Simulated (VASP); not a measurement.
# MgO (Fm-3m) in VASP: further runs, part 3 of 3

VASP 6.6.1. Earlier steps stand in the parts before.

**5. Single point, LDA**

The input, INCAR:

```
SYSTEM = MgO
  PREC = Accurate
  ENCUT = 600
  EDIFF = 1E-6
  ISMEAR = 0
  SIGMA = 0.1
  LREAL = .FALSE.
  LASPH = .TRUE.
  NELM = 120
  ALGO = Normal
  ISIF = 2
  LWAVE = .FALSE.
  LCHARG = .FALSE.
  GGA = CA
  NBANDS = 11
  GGA_COMPAT = .FALSE.
```

The input, KPOINTS:

```
regular mesh
0
G
  8 8 8
  0 0 0
```

The input, POSCAR:

```
MgO
1.0
    0.0000000000      2.0970013900      2.0970013900
    2.0970013900      0.0000000000      2.0970013900
    2.0970013900      2.0970013900      0.0000000000
Mg O
1 1
Direct
    0.0000000000      0.0000000000      0.0000000000
    0.5000000000      0.5000000000      0.5000000000
```

Potentials or basis: VASP PAW LDA potentials, release 64 (Mg, O).

The run is started by

```console
$ cat potpaw_LDA.64/Mg/POTCAR potpaw_LDA.64/O/POTCAR > POTCAR
$ mpirun -np 1 vasp_std > vasp.out
```

OUTCAR:

```text
SYSTEM = MgO
   PREC = Accurate
   ENCUT = 600
   EDIFF = 1E-6
   ISMEAR = 0
   LREAL = .FALSE.
   LASPH = .TRUE.
   NELM = 120
   ISIF = 2
   GGA = CA

 ion  position               nearest neighbor table
   1  0.000  0.000  0.000-   2 2.10   2 2.10   2 2.10   2 2.10   2 2.10   2 2.10
   2  0.500  0.500  0.500-   1 2.10   1 2.10   1 2.10   1 2.10   1 2.10   1 2.10

  LATTYP: Found a face centered cubic cell.
 ALAT       =     4.1940027800

  Lattice vectors:

 A1 = (   0.0000000000,   2.0970013900,   2.0970013900)
 A2 = (   2.0970013900,   0.0000000000,   2.0970013900)
 A3 = (   2.0970013900,   2.0970013900,   0.0000000000)

Analysis of symmetry for initial positions (statically):
=====================================================================
 Subroutine PRICEL returns:
 Original cell was already a primitive cell.

 Routine SETGRP: Setting up the symmetry group for a
 face centered cubic supercell.

 Subroutine GETGRP returns: Found 48 space group operations
 (whereof 48 operations were pure point group operations)
 out of a pool of 48 trial point group operations.

The static configuration has the point symmetry O_h .

Analysis of symmetry for dynamics (positions and initial velocities):
=====================================================================
 Subroutine PRICEL returns:
 Original cell was already a primitive cell.

 Routine SETGRP: Setting up the symmetry group for a
 face centered cubic supercell.

 Subroutine GETGRP returns: Found 48 space group operations
 (whereof 48 operations were pure point group operations)
 out of a pool of 48 trial point group operations.

The dynamic configuration has the point symmetry O_h .

 Subroutine INISYM returns: Found 48 space group operations
 (whereof 48 operations are pure point group operations),
 and found     1 'primitive' translations

----------------------------------------------------------------------------------------

                                     Primitive cell

  volume of cell :      18.4428

  direct lattice vectors                    reciprocal lattice vectors
     0.000000000  2.097001390  2.097001390    -0.238435703  0.238435703  0.238435703
     2.097001390  0.000000000  2.097001390     0.238435703 -0.238435703  0.238435703
     2.097001390  2.097001390  0.000000000     0.238435703  0.238435703 -0.238435703

  length of vectors
     2.965607806  2.965607806  2.965607806     0.412982751  0.412982751  0.412982751

  position of ions in fractional coordinates (direct lattice)
     0.000000000  0.000000000  0.000000000
     0.500000000  0.500000000  0.500000000

  ion indices of the primitive-cell ions
   primitive index   ion index
                 1           1
                 2           2

----------------------------------------------------------------------------------------

 KPOINTS: regular mesh

Automatic generation of k-mesh.
 Grid dimensions read from file:
 generate k-points for:    8    8    8

 Generating k-lattice:

  Cartesian coordinates                     Fractional coordinates (reciprocal lattice)
    -0.029804463  0.029804463  0.029804463     0.125000000  0.000000000  0.000000000
     0.029804463 -0.029804463  0.029804463     0.000000000  0.125000000  0.000000000
     0.029804463  0.029804463 -0.029804463     0.000000000  0.000000000  0.125000000

  Length of vectors
     0.051622844  0.051622844  0.051622844

  Shift w.r.t. Gamma in fractional coordinates (k-lattice)
     0.000000000  0.000000000  0.000000000

 Subroutine IBZKPT returns following result:
 ===========================================

 Found     29 irreducible k-points:

 Following reciprocal coordinates:
            Coordinates               Weight
  0.000000  0.000000  0.000000      1.000000
  0.125000  0.000000  0.000000      8.000000
  0.250000  0.000000  0.000000      8.000000
  0.375000  0.000000  0.000000      8.000000
  0.500000  0.000000  0.000000      4.000000
  0.125000  0.125000  0.000000      6.000000
[... 16 lines left out ...]
  0.500000  0.250000  0.125000     48.000000
 -0.375000  0.250000  0.125000     24.000000
 [... further k-points ...]
   k-points           NKPTS =     29   k-points in BZ     NKDIM =     29   number of bands    NBANDS=     11
   number of dos      NEDOS =    301   number of ions     NIONS =      2
   total plane-waves  NPLWV =  13824
   dimension x,y,z NGX =    24 NGY =   24 NGZ =   24
   dimension x,y,z NGXF=    48 NGYF=   48 NGZF=   48
   ions per type =               1   1
   NGX,Y,Z   is equivalent  to a cutoff of  13.45, 13.45, 13.45 a.u.
   NGXF,Y,Z  is equivalent  to a cutoff of  26.91, 26.91, 26.91 a.u.
 SYSTEM =  MgO
   PREC   = accura    normal or accurate (medium, high low for compatibility)
   ISTART =      0    job   : 0-new  1-cont  2-samecut
   ICHARG =      2    charge: 1-file 2-atom 10-const
   ISPIN  =      1    spin polarized calculation?
   LNONCOLLINEAR =      F non collinear calculations
   LSORBIT =      F    spin-orbit coupling
   LASPH  =      T    aspherical Exc in radial PAW
   ENCUT  =  600.0 eV  44.10 Ry    6.64 a.u.   5.92  5.92  5.92*2*pi/ulx,y,z
   NELM   =    120;   NELMIN=  2; NELMDL= -5     # of ELM steps
   EDIFF  = 0.1E-05   stopping-criterion for ELM
   LREAL  =      F    real-space projection
[... 7 lines left out ...]
   TEBEG  =    0.0;   TEEND  =   0.0 temperature during run
   PSTRESS=    0.0 pullay stress
   NELECT =       8.0000    total number of electrons
   NUPDOWN=      -1.0000    fix difference up-down
   EMIN   =  10.00;   EMAX   =-10.00  energy-range for DOS
   EFERMI =   0.00;   METHOD = LEGACY
   ISMEAR =     0;   SIGMA  =   0.10  broadening in eV -4-tet -1-fermi 0-gaus
   EFERMI_NEDOS =   21; number of points for ismear=-14 and -15
   IALGO  =     38    algorithm
   IMIX   =      4    mixing-type and parameters
     AMIX     =   0.40;   BMIX     =  1.00
     AMIX_MAG =   1.60;   BMIX_MAG =  1.00
  volume/ion in A,a.u.               =       9.22        62.23
  Fermi-wavevector in a.u.,A,eV,Ry     =   1.239261  2.341864 20.895389  1.535768
  Thomas-Fermi vector in A             =   2.373752
   LORBIT       =      0    0 simple, 1 ext, 2 COOP (PROOUT), +10 PAW based schemes
   GGA     = CA    functional components
   LHFCALC =     F    Hartree Fock is set to
   AEXX    =    0.0000 exact exchange contribution
   IVDW    =     0    specifies the selected vdW correction
   LEPSILON=     F    determine dielectric tensor
   LRPA    =     F    only Hartree local field effects (RPA)
 non-spin polarized calculation
 Gauss-broadening in eV      SIGMA  =   0.10
  energy-cutoff  :      600.00
  volume of cell :       18.44
 maximum number of plane-waves:       636
   NGX = 11   NGY = 11   NGZ = 11

 number of electron       8.0000004 magnetization

 Free energy of the ion-electron system (eV)
  ---------------------------------------------------
  ext. energy  EPLUGINS =         0.00000000
  ---------------------------------------------------
  free energy    TOTEN  =       -13.43782620 eV

  energy without entropy =      -13.43782620  energy(sigma->0) =      -13.43782620

 E-fermi :   3.3944     XC(G=0): -11.6540

 val. band max:        2.9767599248   @ k =   0.0000   0.0000   0.0000
 cond. band min:       7.7612657025   @ k =   0.0000   0.0000   0.0000
 fundamental gap:      4.7845057777
 Fermi energy:         3.3944362991

 k-point     1 :       0.0000    0.0000    0.0000
  band No.  band energies     occupation
      1     -14.0925      2.00000
      2       2.9768      2.00000
      3       2.9768      2.00000
      4       2.9768      2.00000
      5       7.7613      0.00000
      6      18.5745      0.00000
      7      18.5745      0.00000
      8      18.5745      0.00000
      9      22.6327      0.00000
     10      24.2922      0.00000
     11      24.2922      0.00000
[... 309 lines left out ...]
 k-point    24 :      -0.3750    0.2500    0.1250
  band No.  band energies     occupation
      1     -12.5453      2.00000
      2      -1.1482      2.00000
      3       0.9754      2.00000
      4       1.9530      2.00000
      5      12.5683      0.00000
      6      15.0960      0.00000
      7      16.3098      0.00000
      8      19.7199      0.00000
      9      23.3805      0.00000
     10      24.8847      0.00000
     11      28.9690      0.00000

 [... further k-points ...]

------------------------ aborting loop because EDIFF is reached ----------------------------------------

  FORCE on cell =-STRESS in cart. coord.  units (eV):
  Direction    XX          YY          ZZ          XY          YZ          ZX
  --------------------------------------------------------------------------------------
  -------------------------------------------------------------------------------------
  Total       -0.6938796     -0.6938796     -0.6938796      0.0000000      0.0000000      0.0000000
  in kB      -60.2793492    -60.2793492    -60.2793492      0.0000000      0.0000000      0.0000000
  external PRESSURE =     -60.2793492 kB  Pullay stress =       0.0000000 kB

 VOLUME and BASIS-vectors are now :
 -----------------------------------------------------------------------------
  energy-cutoff  :      600.00
  volume of cell :       18.44
      direct lattice vectors                 reciprocal lattice vectors
     0.000000000  2.097001390  2.097001390    -0.238435703  0.238435703  0.238435703
     2.097001390  0.000000000  2.097001390     0.238435703 -0.238435703  0.238435703
     2.097001390  2.097001390  0.000000000     0.238435703  0.238435703 -0.238435703

 POSITION                                       TOTAL-FORCE (eV/Angst)
 -----------------------------------------------------------------------------------
      0.00000      0.00000      0.00000         0.000000      0.000000      0.000000
      2.09700      2.09700      2.09700         0.000000      0.000000     -0.000000
 -----------------------------------------------------------------------------------
    total drift:                               -0.000000     -0.000000      0.000000

  FREE ENERGIE OF THE ION-ELECTRON SYSTEM (eV)
  ---------------------------------------------------
  free  energy   TOTEN  =       -13.4378261993 eV

  energy  without entropy=      -13.4378261993  energy(sigma->0) =      -13.43782620
```

OSZICAR:

```text
N       E                     dE             d eps       ncg     rms          rms(c)
DAV:   1     0.173554946461E+02    0.17355E+02   -0.48215E+03   702   0.722E+02
DAV:   2    -0.141949109772E+02   -0.31550E+02   -0.30742E+02   721   0.148E+02
DAV:   3    -0.150083876837E+02   -0.81348E+00   -0.81253E+00   781   0.210E+01
DAV:   4    -0.150101893608E+02   -0.18017E-02   -0.18016E-02   677   0.112E+00
DAV:   5    -0.150101942723E+02   -0.49115E-05   -0.49115E-05   764   0.571E-02    0.705E+00
DAV:   6    -0.135015608093E+02    0.15086E+01   -0.87047E+00   659   0.161E+01    0.224E+00
DAV:   7    -0.134623869064E+02    0.39174E-01   -0.63326E-02   695   0.225E+00    0.129E+00
DAV:   8    -0.134383434251E+02    0.24043E-01   -0.31660E-02   662   0.181E+00    0.233E-01
DAV:   9    -0.134379817935E+02    0.36163E-03   -0.40880E-04   740   0.151E-01    0.140E-01
DAV:  10    -0.134378267833E+02    0.15501E-03   -0.39443E-04   674   0.167E-01    0.617E-03
DAV:  11    -0.134378261993E+02    0.58404E-06   -0.42424E-06   707   0.116E-02
   1 F= -.13437826E+02 E0= -.13437826E+02  d E =-.876877E-11
```

Wall time 3.7 s (1 thread of Intel Xeon 6975P-C, shared host); peak memory 0.13 GiB.

Results:

| Property | Result |
| --- | --- |
| Free energy | -13.4378 eV |
| Pressure | -6.0 GPa |
| Band gap on the k mesh | 4.78 eV, direct |

Levels at points of the mesh, in eV from the valence-band top:
| k point | band 2 | band 3 | band 4 | band 5 | band 6 | band 7 |
| --- | --- | --- | --- | --- | --- | --- |
| (0.00, 0.00, 0.00) | 0.00 | 0.00 | 0.00 | 4.78 | 15.60 | 15.60 |
| (0.50, 0.00, 0.00) | -4.76 | -0.68 | -0.68 | 7.82 | 12.54 | 16.13 |
| (0.50, 0.50, 0.00) | -4.21 | -1.39 | -1.39 | 8.90 | 9.84 | 13.03 |

**6. Single point, LDA**

The input, INCAR:

```
  PREC = Accurate
  ENCUT = 600
  EDIFF = 1E-6
  ISMEAR = -5
  SIGMA = 0.02
  LREAL = F
  LASPH = T
  NELM = 120
  ALGO = Normal
  ISIF = 2
  LWAVE = F
  LCHARG = T
  GGA = CA
  LELF = T
  LVHAR = T
  NBANDS = 11
  GGA_COMPAT = F
```

The input, KPOINTS:

```
regular mesh
0
Gamma
  10 10 10
```

The input, POSCAR:

```
MgO
1.0
    0.0000000000      2.0795793314      2.0795793314
    2.0795793314      0.0000000000      2.0795793314
    2.0795793314      2.0795793314      0.0000000000
Mg O
1 1
Direct
    0.0000000000      0.0000000000      0.0000000000
    0.5000000000      0.5000000000      0.5000000000
```

Potentials or basis: VASP PAW LDA potentials, release 64 (Mg, O).

The run is started by

```console
$ cat potpaw_LDA.64/Mg/POTCAR potpaw_LDA.64/O/POTCAR > POTCAR
$ mpirun -np 1 vasp_std > vasp.out
```

It took 4.2 s on 1 thread of Intel Xeon 6975P-C, shared host; peak memory 0.13 GiB.

The run converged. Its results:

- Free energy: -13.4483 eV
- Pressure: -2.0 GPa
- Band gap on the k mesh: 5.04 eV, direct

Levels at points of the mesh, in eV from the valence-band top:
| k point | band 1 | band 2 | band 3 | band 4 | band 5 | band 6 | band 7 | band 8 |
| --- | --- | --- | --- | --- | --- | --- | --- | --- |
| (0.00, 0.00, 0.00) | -17.20 | 0.00 | 0.00 | 0.00 | 5.04 | 15.73 | 15.73 | 15.73 |
| (0.50, 0.00, 0.00) | -15.75 | -4.87 | -0.71 | -0.71 | 7.97 | 12.83 | 16.39 | 16.39 |
| (0.50, 0.50, 0.00) | -15.47 | -4.31 | -1.43 | -1.43 | 8.93 | 10.12 | 13.30 | 19.21 |

**7. Summary**

| task | potentials or basis | cell | k mesh | cutoff (eV) | smearing | second run | gap on the mesh (eV) | pressure (GPa) |
| --- | --- | --- | --- | --- | --- | --- | --- | --- |
| single point | VASP PAW LDA potentials, release 64 (Mg, O) | a = 7.204 Å, angles 109.5°, 32 atoms | 2 × 2 × 2, shifted | 520 | gaussian 0.01 eV | - | 6.48 | -1.6 |
| single point | VASP PAW LDA potentials, release 64 (Mg_sv, O) | a = 2.941 Å, angles 60.0°, 2 atoms | 10 × 10 × 10 | 600 | gaussian 0.02 eV | valence_matched | 5.06 | 0.4 |
| relaxation of cell and atoms | VASP PAW LDA potentials, release 64 (Mg_sv, O) | relaxed from a = 2.966 Å, angles 60.0°, 2 atoms | 10 × 10 × 10 | 600 | gaussian 0.02 eV | valence_matched | 5.03 | 0.0 |
| single point | VASP PAW LDA potentials, release 64 (Mg, O) | a = 2.966 Å, angles 60.0°, 2 atoms | 8 × 8 × 8 | 600 | gaussian 0.1 eV | - | 4.78 | -6.0 |
| single point | VASP PAW LDA potentials, release 64 (Mg, O) | a = 2.941 Å, angles 60.0°, 2 atoms | 10 × 10 × 10 | 600 | tetrahedron | - | 5.04 | -2.0 |

Alike in all rows: level LDA; no spin polarisation.

Caveats: the cutoff is under 1.25 times the usual one of these potentials, so pressure, stress and relaxed cells hold a basis-set (Pulay) error (some runs).

Total energies depend on the potentials used, so only differences within one code and one set of settings carry meaning.

Refining the calculation:

There is a fault in the input of some of the VASP runs behind these results. With these potentials the plane-wave cutoff is too low for an accurate stress. An incomplete basis shows most in the stress, where it acts as a false pressure (Pulay stress), and so also in a relaxed cell. The usual choice for stresses is about 1.3 times the largest ENMAX.

The runs in the next table were repeated with the change shown and all else as before. No other runs are compared here.

| run | change | quantity | first run | second run |
| --- | --- | --- | --- | --- |
| MgO, LDA, 10×10×10 mesh, Mg_sv, fixed geometry; its input isn't in this part, but step 7 uses its results | ENCUT 600 → 650 | pressure (GPa) | 0.39 | 0.01 |
| MgO, LDA, 10×10×10 mesh, Mg_sv, relaxed cell; its input isn't in this part, but step 7 uses its results | ENCUT 600 → 650 | gap on the k mesh (eV) | 5.03 | 5.05 |

As far as this setting goes, the second runs' values are the better ones. The other settings and the input cells are as before, and weren't tested. What the text above works out from the first values needs another look.

All runs used VASP 6.6.1, the later ones in a build with local bug fixes that don't change this comparison. The second runs took 9.6 s to 17 s each on one core of an Intel Xeon, on a shared host.
